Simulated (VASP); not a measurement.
A run of VASP 6.6.1 is set up as follows.

File INCAR:

```
SYSTEM = PbSe
  PREC = Accurate
  ENCUT = 520
  EDIFF = 1E-8
  ISMEAR = 0
  SIGMA = 0.01
  LREAL = .FALSE.
  LASPH = .TRUE.
  NELM = 60
  ALGO = Normal
  ISIF = 2
  LWAVE = .FALSE.
  LCHARG = .FALSE.
  METAGGA = R2SCAN
  LMIXTAU = .TRUE.
  LCALCEPS = .TRUE.
```

KPOINTS

```
regular mesh
0
G
  6 6 6
  0 0 0
```

File POSCAR:

```
PbSe
1.0
    0.0000000000      3.1504762639      3.1504762639
    3.1504762639      0.0000000000      3.1504762639
    3.1504762639      3.1504762639      0.0000000000
Pb Se
1 1
Direct
    0.0000000000      0.0000000000      0.0000000000
    0.5000000000      0.5000000000      0.5000000000
```

Potentials or basis: VASP PAW PBE potentials, release 64 (Pb_d, Se).

Command:

```sh
$ cat potpaw_PBE.64/Pb_d/POTCAR potpaw_PBE.64/Se/POTCAR > POTCAR
$ mpirun -np 1 vasp_std > vasp.out
```

Question: What does it give for the electronic dielectric tensor (diagonal)?

Answer: 15.66.

Question: What does it give for the Born charges (mean of the diagonal)?

Answer: Pb +4.70; Se -4.70 e.

Question: Predict the band gap on the k mesh.

Answer: 0.84 eV.

Born effective charge tensors (e):
atom 1, Pb
```
4.70 0.00 0.00
0.00 4.70 0.00
0.00 0.00 4.70
```
atom 2, Se
```
-4.70  0.00  0.00
 0.00 -4.70  0.00
 0.00  0.00 -4.70
```

Caveat: the cell differs from its parent crystal (strain +2.0%); spin-orbit coupling is left out, which moves the levels of the heavy elements. A k mesh can miss the band edges.

Cost: the VASP run behind this (2 atoms in its input) needed 73 min of wall time on one MPI rank of AMD EPYC 9R45 (Zen 5). The host was shared with other jobs.

Refining the calculation:

There is a warning in the output of the VASP run above:

```
One or more components of EFIELD_PEAD are too large for comfort. In
all probability, you are too near to the onset of Zener tunneling.
Possible SOLUTIONS:
) Choose a smaller electric field.
) Use a less dense grid of k-points.
```

The finite field is too strong for this gap and k mesh. Near the onset of Zener tunnelling the polarised state is no longer stable, and the response needn't be linear. A weaker field also needs a tight EDIFF, as the signal shrinks with it.

The run was repeated with this line in the INCAR, all else as before:

```
EFIELD_PEAD = 0.002 0.002 0.002
```

The warning no longer appears.

|  | first run | second run |
| --- | --- | --- |
| electronic dielectric constant, mean of the diagonal | 15.66 | 15.63 |
| largest Born charge in size, mean of the diagonal (e) | 4.70 | 4.77 |

With the change the largest Born charge rises by 0.07 e. The weaker field's signal is nearer the noise of the electronic convergence, so the difference is a guide to the uncertainty rather than a correction.

Both runs used VASP 6.6.1, the later one in a build with local bug fixes that don't change this comparison. The second took 24 min on one core of an Intel Xeon 6975P-C, on a shared host.
